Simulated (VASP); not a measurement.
## GW on InP: a test of the settings

Aim: test the GW correction to the gap of InP. The starting structure is a measured crystal structure from the Crystallography Open Database. Cell and atoms stay as given.

Method: GW on LDA orbitals, with plane waves and PAW data sets made for GW, in VASP 6.6.1.

## (1) Set-up

Symmetry: F-43m, No. 216, cubic system. Conventional cell: a = 5.869 Å, b = 5.869 Å, c = 5.869 Å, α = 90.00°, β = 90.00°, γ = 90.00°. In has 4 P at 2.54 Å nearest. P has 4 In at 2.54 Å nearest. Farther neighbours are not listed.

As a file:

```
In P
1.0
     0.00000    2.93435    2.93435
     2.93435    0.00000    2.93435
     2.93435    2.93435    0.00000
In P
1 1
Direct
  0.00000 0.00000 0.00000
  0.75000 0.75000 0.75000
```

## (2) G0W0 (response cutoff 100 eV, 3×3×3 mesh)

It reads the orbitals and their derivatives (WAVECAR and WAVEDER) of a run with the empty bands, which follows a ground-state run; neither is shown.

File INCAR:

```
SYSTEM = InP
PREC = Accurate
ENCUT = 300
ISMEAR = 0
SIGMA = 0.01
LREAL = .FALSE.
GGA = CA
NBANDS = 116
ALGO = EVGW0
NELMGW = 1
ENCUTGW = 100
NOMEGA = 40
PRECFOCK = Fast
NBANDSGW = 20
LWAVE = .FALSE.
LCHARG = .FALSE.
```

File POSCAR:

```
InP
1.0
    0.0000000000      2.9343500000      2.9343500000
    2.9343500000      0.0000000000      2.9343500000
    2.9343500000      2.9343500000      0.0000000000
In P
1 1
Direct
    0.0000000000      0.0000000000      0.0000000000
    0.7500000000      0.7500000000      0.7500000000
```

File KPOINTS:

```
Automatic mesh
0
Gamma
3 3 3
0 0 0
```

Potentials, in the order of the species: In_d_GW and P_GW (LDA family, release 64).

Started as:

```
> mpirun -np 4 vasp_std
```

Output:

```text
[banner, memory and clock lines left out]
running    4 mpi-ranks, on    1 nodes
 distrk:  each k-point on    4 cores,    1 groups
 distr:  one band on    1 cores,    4 groups

 POSCAR found type information on POSCAR InP
 POSCAR found :  2 types and       2 ions
|                                                                             |
|           W    W    AA    RRRRR   N    N  II  N    N   GGGG   !!!           |
|           W    W   A  A   R    R  NN   N  II  NN   N  G    G  !!!           |
|           W    W  A    A  R    R  N N  N  II  N N  N  G       !!!           |
|           W WW W  AAAAAA  RRRRR   N  N N  II  N  N N  G  GGG   !            |
|           WW  WW  A    A  R   R   N   NN  II  N   NN  G    G                |
|           W    W  A    A  R    R  N    N  II  N    N   GGGG   !!!           |
|                                                                             |
|     The default for ENCUTGWSOFT is different in this version of VASP.       |
|     please manually set ENCUTGWSOFT =100 in the INCAR file.                 |
|                                                                             |

 LDA part: xc-table for (Slater(with rela. corr.)+CA(PZ))
 , standard interpolation
 found WAVECAR, reading the header
 POSCAR, INCAR and KPOINTS ok, starting setup
 FFT: planning ... GRIDC
 FFT: planning ... GRID_SOFT
 FFT: planning ... GRID
 reading WAVECAR
 the WAVECAR file was read successfully
 initial charge from wavefunction
 available memory per node:     63.46 GB, setting MAXMEM to     64980

 The Fermi energy was updated, please check that it is located mid-gap
 values below the HOMO (VB) or above the LUMO (CB) will cause erroneous energies
 E-fermi :   4.0324

 calculate exact exchange contribution
 the WAVEDER file was read successfully
|                                                                             |
|           W    W    AA    RRRRR   N    N  II  N    N   GGGG   !!!           |
|           W    W   A  A   R    R  NN   N  II  NN   N  G    G  !!!           |
|           W    W  A    A  R    R  N N  N  II  N N  N  G       !!!           |
|           W WW W  AAAAAA  RRRRR   N  N N  II  N  N N  G  GGG   !            |
|           WW  WW  A    A  R   R   N   NN  II  N   NN  G    G                |
|           W    W  A    A  R    R  N    N  II  N    N   GGGG   !!!           |
|                                                                             |
|     Automatic setting of frequency mesh for GW failed. Frequency mesh       |
|     properly not suitable for determining QP energies. Consider             |
|     increasing number of kpoints.                                           |
|                                                                             |

energies w=
    0.000    0.000    0.319    0.000    0.637    0.000    0.951    0.000
    1.259    0.000    1.562    0.000    1.858    0.000    2.147    0.000
    2.430    0.000    2.706    0.000    2.979    0.000    3.247    0.000
[... 4 lines left out ...]
    9.552    0.000   10.364    0.000   11.340    0.000   12.539    0.000
   14.053    0.000   16.030    0.000   18.726    0.000   22.620    0.000
   28.723    0.000   39.613    0.000   64.390    0.000  174.732    0.000
 responsefunction array rank=     120
 LDA part: xc-table for (Slater(with rela. corr.)+CA(PZ))
 , standard interpolation

 min. memory requirement per mpi rank     70.3 MB, per node    281.2 MB

 allocating  10 responsefunctions rank=   120
 shmem allocating  40 responsefunctions rank=   120
 response function shared by NCSHMEM nodes    1
 Doing           10  frequencies on each core in blocks of           40
NQ=   1    0.0000    0.0000    0.0000,
|.........|.........|.........|.........|.........|.........|.........|.........
 performed         70000 updates of chi_q(r,r)
[... 10 lines left out ...]
|.........|.........|.........|.........|.........|.........|.........|.........
 performed        503000 updates of chi_q(r,r)
 total number of BLAS operations         53.47 Gflops
 resolving degeneracies of screened two electron integrals

 calculate QP shifts <psi_nk| G(iteration)W_0 |psi_nk>: iteration 1
 entering main loop
```

It took 6.4 s on 4 MPI ranks of Intel Xeon 6975P-C (Granite Rapids), shared host; peak memory 0.51 GiB.

Lines that name or quote the potential files are left out of all logs, and their timing lines are given in words.

OUTCAR, selected parts (step 2):

```text
ion  position               nearest neighbor table
   1  0.000  0.000  0.000-   2 2.54   2 2.54   2 2.54   2 2.54
   2  0.750  0.750  0.750-   1 2.54   1 2.54   1 2.54   1 2.54

  LATTYP: Found a face centered cubic cell.
 ALAT       =     5.8687000000
[... 12 lines left out ...]

   ENCUT  =  300.0 eV  22.05 Ry    4.70 a.u.   5.86  5.86  5.86*2*pi/ulx,y,z

   NELECT =      18.0000    total number of electrons

  energy-cutoff  :      300.00
  volume of cell :       50.53
      direct lattice vectors                 reciprocal lattice vectors
     0.000000000  2.934350000  2.934350000    -0.170395488  0.170395488  0.170395488
     2.934350000  0.000000000  2.934350000     0.170395488 -0.170395488  0.170395488
     2.934350000  2.934350000  0.000000000     0.170395488  0.170395488 -0.170395488

 k-points in reciprocal lattice and weights: Automatic mesh
   0.00000000  0.00000000  0.00000000       0.037
   0.33333333  0.00000000  0.00000000       0.296
   0.33333333  0.33333333  0.00000000       0.222
  -0.33333333  0.33333333  0.00000000       0.444

 E-fermi :   4.0324

 QP shifts <psi_nk| G(iteration)W_0 |psi_nk>: iteration 1
 for sc-GW calculations column KS-energies equals QP-energies in previous step
 and V_xc(KS)=  KS-energies - (<T + V_ion + V_H > + <T+V_H+V_ion>^1  + <V_x>^1)
 k-point   1 :       0.0000    0.0000    0.0000
  band No.  KS-energies  QP-energies   sigma(KS)   V_xc(KS)     V^pw_x(r,r')   Z            occupation Imag(sigma)
    ...
      6      -7.7264      -8.0002     -11.8637     -11.4589     -18.1685       0.6764       2.0000       1.0751
      7       3.8187       3.5828     -12.7041     -12.3892     -14.3114       0.7490       2.0000       0.1390
      8       3.8187       3.5828     -12.7041     -12.3892     -14.3114       0.7490       2.0000       0.1390
      9       3.8187       3.5828     -12.7041     -12.3892     -14.3114       0.7490       2.0000       0.1390
     10       4.2461       4.6528     -10.8140     -11.3432      -6.5876       0.7685       0.0000      -0.0195
     11       7.6790       8.0223      -9.8953     -10.3428      -5.3760       0.7672       0.0000      -0.0584
     12       7.6790       8.0223      -9.8953     -10.3428      -5.3760       0.7672       0.0000      -0.0584
     13       7.6790       8.0223      -9.8953     -10.3428      -5.3760       0.7672       0.0000      -0.0584
    ...

 k-point   2 :       0.3333    0.0000    0.0000
  band No.  KS-energies  QP-energies   sigma(KS)   V_xc(KS)     V^pw_x(r,r')   Z            occupation Imag(sigma)
    ...
      6      -6.5932      -6.9091     -12.4039     -11.9361     -18.2891       0.6752       2.0000       0.9037
      7      -0.8751      -1.2269     -11.6717     -11.1887     -14.3647       0.7283       2.0000       0.2795
      8       3.0144       2.7438     -12.3325     -11.9706     -14.0915       0.7478       2.0000       0.1490
      9       3.0144       2.7438     -12.3325     -11.9706     -14.0915       0.7478       2.0000       0.1490
     10       5.2125       5.5626     -10.2671     -10.7222      -5.9980       0.7693       0.0000      -0.0265
     11       8.4785       8.8099      -9.8029     -10.2361      -5.1197       0.7649       0.0000      -0.0862
     12       8.4785       8.8099      -9.8029     -10.2361      -5.1197       0.7649       0.0000      -0.0862
     13       9.8532      10.1796      -9.8977     -10.3325      -4.8254       0.7505       0.0000      -0.1582
    ...

 k-point   3 :       0.3333    0.3333    0.0000
  band No.  KS-energies  QP-energies   sigma(KS)   V_xc(KS)     V^pw_x(r,r')   Z            occupation Imag(sigma)
    ...
      6      -6.2073      -6.5215     -12.4731     -12.0068     -18.2215       0.6738       2.0000       0.8515
      7      -0.7623      -1.0821     -12.2245     -11.7877     -14.8455       0.7323       2.0000       0.2761
      8       1.8621       1.5346     -11.7954     -11.3560     -13.8200       0.7454       2.0000       0.1642
      9       1.8621       1.5346     -11.7954     -11.3560     -13.8200       0.7454       2.0000       0.1642
     10       5.6085       5.8004      -9.0624      -9.3098      -4.9171       0.7761       0.0000      -0.0492
     11       6.4537       6.7186      -9.7875     -10.1336      -5.4259       0.7654       0.0000      -0.0545
     12      11.1977      11.6262     -10.5172     -11.0928      -5.0981       0.7443       0.0000      -0.1951
     13      11.1977      11.6262     -10.5172     -11.0928      -5.0981       0.7443       0.0000      -0.1951
    ...

 k-point   4 :      -0.3333    0.3333    0.0000
  band No.  KS-energies  QP-energies   sigma(KS)   V_xc(KS)     V^pw_x(r,r')   Z            occupation Imag(sigma)
    ...
      6      -5.4454      -5.7825     -13.0048     -12.5090     -18.5572       0.6798       2.0000       0.7598
      7      -1.8175      -2.1688     -11.8584     -11.3686     -14.8582       0.7173       2.0000       0.3288
      8       0.3236      -0.0533     -10.9194     -10.4114     -13.1534       0.7419       2.0000       0.2066
      9       2.0989       1.7835     -11.9253     -11.5019     -13.8893       0.7450       2.0000       0.1598
     10       6.1938       6.4375      -9.4663      -9.7825      -5.1654       0.7707       0.0000      -0.0519
     11       8.7403       9.1380     -10.5468     -11.0783      -5.6370       0.7482       0.0000      -0.1111
     12      10.4192      10.8118     -10.0684     -10.5907      -4.8512       0.7517       0.0000      -0.1605
     13      10.6884      10.9772      -9.7853     -10.1661      -4.8650       0.7584       0.0000      -0.1519
    ...
```

G0W0 (response cutoff 100 eV, 3×3×3 mesh): the quasiparticle gap on this mesh is 1.070 eV, +0.643 eV from the LDA gap on the same points, with 116 bands.

## (3) G0W0 (response cutoff 160 eV, 3×3×3 mesh)

It reads the orbitals and their derivatives (WAVECAR and WAVEDER) of a run with the empty bands, which follows a ground-state run; neither is shown.

Edit INCAR of step 2 so:

```diff
@@ -7,6 +7,6 @@
 GGA = CA
-NBANDS = 116
+NBANDS = 236
 ALGO = EVGW0
 NELMGW = 1
-ENCUTGW = 100
+ENCUTGW = 160
 NOMEGA = 40
```

POSCAR is that of step 2.

KPOINTS is that of step 2.

Started as:

```
> mpirun -np 4 vasp_std
```

Output:

```text
[banner, memory and clock lines left out]
running    4 mpi-ranks, on    1 nodes
[...]
|                                                                             |
|           W    W    AA    RRRRR   N    N  II  N    N   GGGG   !!!           |
|           W    W   A  A   R    R  NN   N  II  NN   N  G    G  !!!           |
|           W    W  A    A  R    R  N N  N  II  N N  N  G       !!!           |
|           W WW W  AAAAAA  RRRRR   N  N N  II  N  N N  G  GGG   !            |
|           WW  WW  A    A  R   R   N   NN  II  N   NN  G    G                |
|           W    W  A    A  R    R  N    N  II  N    N   GGGG   !!!           |
|                                                                             |
|     The default for ENCUTGWSOFT is different in this version of VASP.       |
|     please manually set ENCUTGWSOFT =160 in the INCAR file.                 |
|                                                                             |

 LDA part: xc-table for (Slater(with rela. corr.)+CA(PZ))
[...]
min. memory requirement per mpi rank    125.6 MB, per node    502.3 MB

 allocating  10 responsefunctions rank=   260
 shmem allocating  40 responsefunctions rank=   260
 response function shared by NCSHMEM nodes    1
 Doing           10  frequencies on each core in blocks of           40
NQ=   1    0.0000    0.0000    0.0000,
|.........|.........|.........|.........|.........|.........|.........|.........
 performed        148000 updates of chi_q(r,r)
[... 10 lines left out ...]
|.........|.........|.........|.........|.........|.........|.........|.........
 performed       1044000 updates of chi_q(r,r)
 total number of BLAS operations        457.15 Gflops
 resolving degeneracies of screened two electron integrals

 calculate QP shifts <psi_nk| G(iteration)W_0 |psi_nk>: iteration 1
 entering main loop
[key lines of the parts left out:]
E-fermi :   4.0324
```

Wall time 13 s (4 MPI ranks); peak memory 0.75 GiB; 51 s of CPU time.

Parts of OUTCAR (step 3):

```text
 QP shifts <psi_nk| G(iteration)W_0 |psi_nk>: iteration 1
 for sc-GW calculations column KS-energies equals QP-energies in previous step
 and V_xc(KS)=  KS-energies - (<T + V_ion + V_H > + <T+V_H+V_ion>^1  + <V_x>^1)
 k-point   1 :       0.0000    0.0000    0.0000
  band No.  KS-energies  QP-energies   sigma(KS)   V_xc(KS)     V^pw_x(r,r')   Z            occupation Imag(sigma)
    ...
      6      -7.7264      -8.1449     -12.0772     -11.4589     -18.1685       0.6770       2.0000       0.7081
      7       3.8187       3.3771     -12.9799     -12.3892     -14.3114       0.7476       2.0000      -0.1990
      8       3.8187       3.3771     -12.9799     -12.3892     -14.3114       0.7476       2.0000      -0.1990
      9       3.8187       3.3771     -12.9799     -12.3892     -14.3114       0.7476       2.0000      -0.1990
     10       4.2461       4.4692     -11.0524     -11.3432      -6.5876       0.7669       0.0000      -0.3743
     11       7.6790       7.8826     -10.0772     -10.3428      -5.3760       0.7663       0.0000      -0.3729
     12       7.6790       7.8826     -10.0772     -10.3428      -5.3760       0.7663       0.0000      -0.3729
     13       7.6790       7.8826     -10.0772     -10.3428      -5.3760       0.7663       0.0000      -0.3729
    ...

[... 1 part as in an earlier step ...]

[... 2 further parts left out ...]
[key lines of the parts left out:]
E-fermi :   4.0324
```

G0W0 (response cutoff 160 eV, 3×3×3 mesh): the quasiparticle gap on this mesh is 1.092 eV, +0.665 eV from the LDA gap on the same points, with 236 bands.

## (4) G0W0 (response cutoff 240 eV, 3×3×3 mesh)

It reads the orbitals and their derivatives (WAVECAR and WAVEDER) of a run with the empty bands, which follows a ground-state run; neither is shown.

Edit INCAR of step 3 so:

```diff
@@ -7,6 +7,6 @@
 GGA = CA
-NBANDS = 236
+NBANDS = 428
 ALGO = EVGW0
 NELMGW = 1
-ENCUTGW = 160
+ENCUTGW = 240
 NOMEGA = 40
```

POSCAR is that of step 3.

KPOINTS is that of step 3.

Started as:

```
> mpirun -np 4 vasp_std
```

Output:

```text
[banner, memory and clock lines left out]
running    4 mpi-ranks, on    1 nodes
[...]
|                                                                             |
|           W    W    AA    RRRRR   N    N  II  N    N   GGGG   !!!           |
|           W    W   A  A   R    R  NN   N  II  NN   N  G    G  !!!           |
|           W    W  A    A  R    R  N N  N  II  N N  N  G       !!!           |
|           W WW W  AAAAAA  RRRRR   N  N N  II  N  N N  G  GGG   !            |
|           WW  WW  A    A  R   R   N   NN  II  N   NN  G    G                |
|           W    W  A    A  R    R  N    N  II  N    N   GGGG   !!!           |
|                                                                             |
|     The default for ENCUTGWSOFT is different in this version of VASP.       |
|     please manually set ENCUTGWSOFT =240 in the INCAR file.                 |
|                                                                             |

 LDA part: xc-table for (Slater(with rela. corr.)+CA(PZ))
[...]
min. memory requirement per mpi rank    238.4 MB, per node    953.4 MB

 allocating  10 responsefunctions rank=   432
 shmem allocating  40 responsefunctions rank=   432
 response function shared by NCSHMEM nodes    1
 Doing           10  frequencies on each core in blocks of           40
NQ=   1    0.0000    0.0000    0.0000,
|.........|.........|.........|.........|.........|.........|.........|.........
 performed        272000 updates of chi_q(r,r)
[... 10 lines left out ...]
|.........|.........|.........|.........|.........|.........|.........|.........
 performed       1908000 updates of chi_q(r,r)
 total number of BLAS operations       2785.30 Gflops
 resolving degeneracies of screened two electron integrals

 calculate QP shifts <psi_nk| G(iteration)W_0 |psi_nk>: iteration 1
 entering main loop
[key lines of the parts left out:]
E-fermi :   4.0324
```

Wall time 34 s (4 MPI ranks); peak memory 1.2 GiB; 2.2 min of CPU time.

OUTCAR, selected parts (step 4):

```text
 QP shifts <psi_nk| G(iteration)W_0 |psi_nk>: iteration 1
 for sc-GW calculations column KS-energies equals QP-energies in previous step
 and V_xc(KS)=  KS-energies - (<T + V_ion + V_H > + <T+V_H+V_ion>^1  + <V_x>^1)
 k-point   1 :       0.0000    0.0000    0.0000
  band No.  KS-energies  QP-energies   sigma(KS)   V_xc(KS)     V^pw_x(r,r')   Z            occupation Imag(sigma)
    ...
      6      -7.7264      -8.2211     -12.1971     -11.4589     -18.1685       0.6701       2.0000       0.7084
      7       3.8187       3.2485     -13.1508     -12.3892     -14.3114       0.7486       2.0000      -0.1988
      8       3.8187       3.2485     -13.1508     -12.3892     -14.3114       0.7486       2.0000      -0.1988
      9       3.8187       3.2485     -13.1508     -12.3892     -14.3114       0.7486       2.0000      -0.1988
     10       4.2461       4.3406     -11.2194     -11.3432      -6.5876       0.7631       0.0000      -0.3341
     11       7.6790       7.7971     -10.1891     -10.3428      -5.3760       0.7678       0.0000      -0.3220
     12       7.6790       7.7971     -10.1891     -10.3428      -5.3760       0.7678       0.0000      -0.3220
     13       7.6790       7.7971     -10.1891     -10.3428      -5.3760       0.7678       0.0000      -0.3220
    ...

[... 1 part as in an earlier step ...]

[... 2 further parts left out ...]
[key lines of the parts left out:]
E-fermi :   4.0324
```

G0W0 (response cutoff 240 eV, 3×3×3 mesh): the quasiparticle gap on this mesh is 1.092 eV, +0.665 eV from the LDA gap on the same points, with 428 bands.

## Following up the warning on the frequency grid

One thing was left open. The log of the run of step 3 says:

```text
|     Automatic setting of frequency mesh for GW failed. Frequency mesh       |
|     properly not suitable for determining QP energies. Consider             |
|     increasing number of kpoints.                                           |
```

NOMEGA = 40 has to cover frequencies up to 177 eV, and near 10 eV its points are 0.81 eV apart. Its first step, 0.32 eV, is too large beside a starting gap of 0.43 eV. The warning suggests more k points, but the grid itself can be refined on the same mesh. A coarse grid also brings a wide broadening, because the default CSHIFT goes as OMEGAMAX/NOMEGA, and that shifts the quasiparticle levels.

The rerun takes more frequencies, sets the end of the grid's dense part (OMEGAMAX), and fixes CSHIFT so that grid and broadening can be tested one at a time. After a fresh ground state and empty bands, the GW step runs with these changes:

```diff
-NOMEGA = 40
+NOMEGA = 384
+MAXMEM = 1400
+OMEGAMAX = 30
+CSHIFT = 0.2
```

MAXMEM only caps each rank's memory. Started by `mpirun -np 4 vasp_std`, it gives these band edges in OUTCAR:

```text
 k-point   1 :       0.0000    0.0000    0.0000
  band No.  KS-energies  QP-energies   sigma(KS)   V_xc(KS)     V^pw_x(r,r')   Z            occupation Imag(sigma)
    ...
      9       3.8187       3.4330     -12.9090     -12.3892     -14.3114       0.7420       2.0000       0.0013
     10       4.2461       4.5093     -10.9953     -11.3432      -6.5876       0.7566       0.0000      -0.0705
```

The series that tests it:

| run | NOMEGA | OMEGAMAX (eV) | CSHIFT (eV) | spacing near 10 eV (eV) | grid warning | gap (eV) | wall time |
| --- | --- | --- | --- | --- | --- | --- | --- |
| first run | 40 | default | default | 0.81 | yes | 1.092 | 13 s |
| the same again | 40 | default | default | 0.81 | yes | 1.092 | 28 s |
| test | 192 | 30 | 0.4 | 0.16 | no | 1.101 | 40 s |
| test | 192 | 30 | 0.2 | 0.16 | no | 1.078 | 39 s |
| rerun | 384 | 30 | 0.2 | 0.15 | no | 1.076 | 58 s |

Doubling the grid from 192 to 384 points moves the gap by 2 meV, and the warning is gone. By the logs the larger grid is hardly any finer near 10 eV, so it doesn't test the spacing there. Halving the broadening from 0.4 to 0.2 eV moves it by 22 meV. Apart from that spacing, that leaves about 0.02 eV of doubt from the frequency integration. Differences are taken before rounding. The first run was on 4 MPI ranks of Intel Xeon 6975P-C (Granite Rapids), shared host. The new runs used another build of VASP 6.6.1, on 4 MPI ranks of AMD EPYC (Zen 4) in a virtual machine, shared host.

Each of these GW runs was repeated in this way:

| run | first gap (eV) | rerun (eV) | change (eV) | NOMEGA | last doubling (eV) | wall time, on various hosts |
| --- | --- | --- | --- | --- | --- | --- |
| G0W0 on LDA, 116 bands, ENCUTGW 100 eV (step 2) | 1.070 | 1.066 | -0.004 | 40 → 384 | -0.002 | 6.4 s (4 ranks) → 19 s (4 ranks) |
| G0W0 on LDA, 236 bands, ENCUTGW 160 eV (step 3) | 1.092 | 1.076 | -0.016 | 40 → 384 | -0.002 | 13 s (4 ranks) → 58 s (4 ranks) |
| G0W0 on LDA, 428 bands, ENCUTGW 240 eV (step 4) | 1.092 | 1.085 | -0.007 | 40 → 384 | -0.001 | 34 s (4 ranks) → 1.9 min (4 ranks) |

The largest change is 0.016 eV, so the coarse grid happened to matter little for the gaps themselves, which only the reruns could show. Differences between these gaps change by up to 0.012 eV. Convergence in the bands, the response cutoff and the k mesh is a separate matter, which this test doesn't settle.

(Part 1 of 2 ends here.)

[Lines on the potential files, build, host, timing and source positions are cut from VASP's logs without a mark.]

[Logs are printed without paths, hosts, clocks, repeated set-up lines and the standing remarks that a program may print on its own settings, such as how far it seeks lower states.]

[Hosts, paths, dates, database ids (printed as entryN), source tags and the programs' standing remarks are cut or masked in the printed files.]
